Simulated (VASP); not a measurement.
Here is a VASP 6.6.1 calculation.

File INCAR:

```
ALGO = Normal
DIPOL = 0.5 0.5 0.289
EDIFF = 1E-6
EDIFFG = -0.005
ENCUT = 600
IBRION = 2
IDIPOL = 3
ISIF = 3
ISMEAR = -1
LASPH = True
LCHARG = False
LDIPOL = True
LREAL = False
LWAVE = False
NELM = 60
NSW = 80
PREC = Accurate
SIGMA = 0.02
```

File KPOINTS:

```
k-points
0
Gamma
  6 6 1
```

The input POSCAR:

```
SrCl2
1.0
    4.2145310693      0.0000000000      0.0000000000
   -2.1072655347      3.6498909711      0.0000000000
    0.0000000000      0.0000000000     31.1533909600
Sr Cl
1 2
Direct
    0.3333333333      0.6666666667      0.2888931100
    0.6666666667      0.3333333333      0.3419982228
    0.6666666667      0.3333333333      0.2357879971
```

Potentials or basis: VASP PAW LDA potentials, release 64 (Sr_sv, Cl).

Command:

```sh
$ cat potpaw_LDA.64/Sr_sv/POTCAR potpaw_LDA.64/Cl/POTCAR > POTCAR
$ mpirun -np 1 vasp_std > vasp.out
```

**Question.** Predict the band gap on the k mesh.

**Answer.** 4.78 eV, indirect (least direct gap 4.83 eV).

**Question.** Estimate the relaxed cell.

**Answer.** a = 4.074 Å, b = 4.074 Å, c = 30.853 Å, α = 90.00°, β = 90.00°, γ = 120.00°.

Step by step:
```tsv
step	energy change (eV)	largest force (eV/Å)	pressure (GPa)	volume (Å³)
1	0.0000	0.3664	-0.49	479.22
2	-0.0603	0.1129	0.00	446.26
3	-0.0603	0.1043	-0.01	446.76
4	-0.0634	0.0550	0.00	445.17
5	-0.0646	0.0023	0.00	443.39
```

Time and hardware: the LDA cell relaxation behind this (3 atoms in its input) took 5.6 min on one MPI rank of Intel Xeon 6975P-C (Granite Rapids). The host was shared with other jobs.

A closer look at the VASP input:

There is a fault in the input of the VASP run above. ISIF = 3 relaxes the whole cell, including the vector across the vacuum. That length has no physical value to relax to, so the relaxed volume means nothing, and if the vacuum shrinks the periodic images begin to interact. Only the in-plane vectors should relax.

So the calculation was run again with this line in the INCAR, all else as before:

```
LATTICE_CONSTRAINTS = .TRUE. .TRUE. .FALSE.
```

|  | first run | second run |
| --- | --- | --- |
| length of the vector across the vacuum (Å) | 30.853 | 31.153 |
| relaxed length of the first cell vector (Å) | 4.074 | 4.072 |
| relaxed length of the second cell vector (Å) | 4.074 | 4.072 |
| gap on the k mesh (eV) | 4.78 | 4.78 |

The first run's third vector and volume are artefacts of the relaxation. The in-plane vectors agree to 0.002 Å, so those stand.

Both runs used VASP 6.6.1, the later one in a build with local bug fixes that don't change this comparison. The second took 274 s on one core of an Intel Xeon 6975P-C, on a shared host.
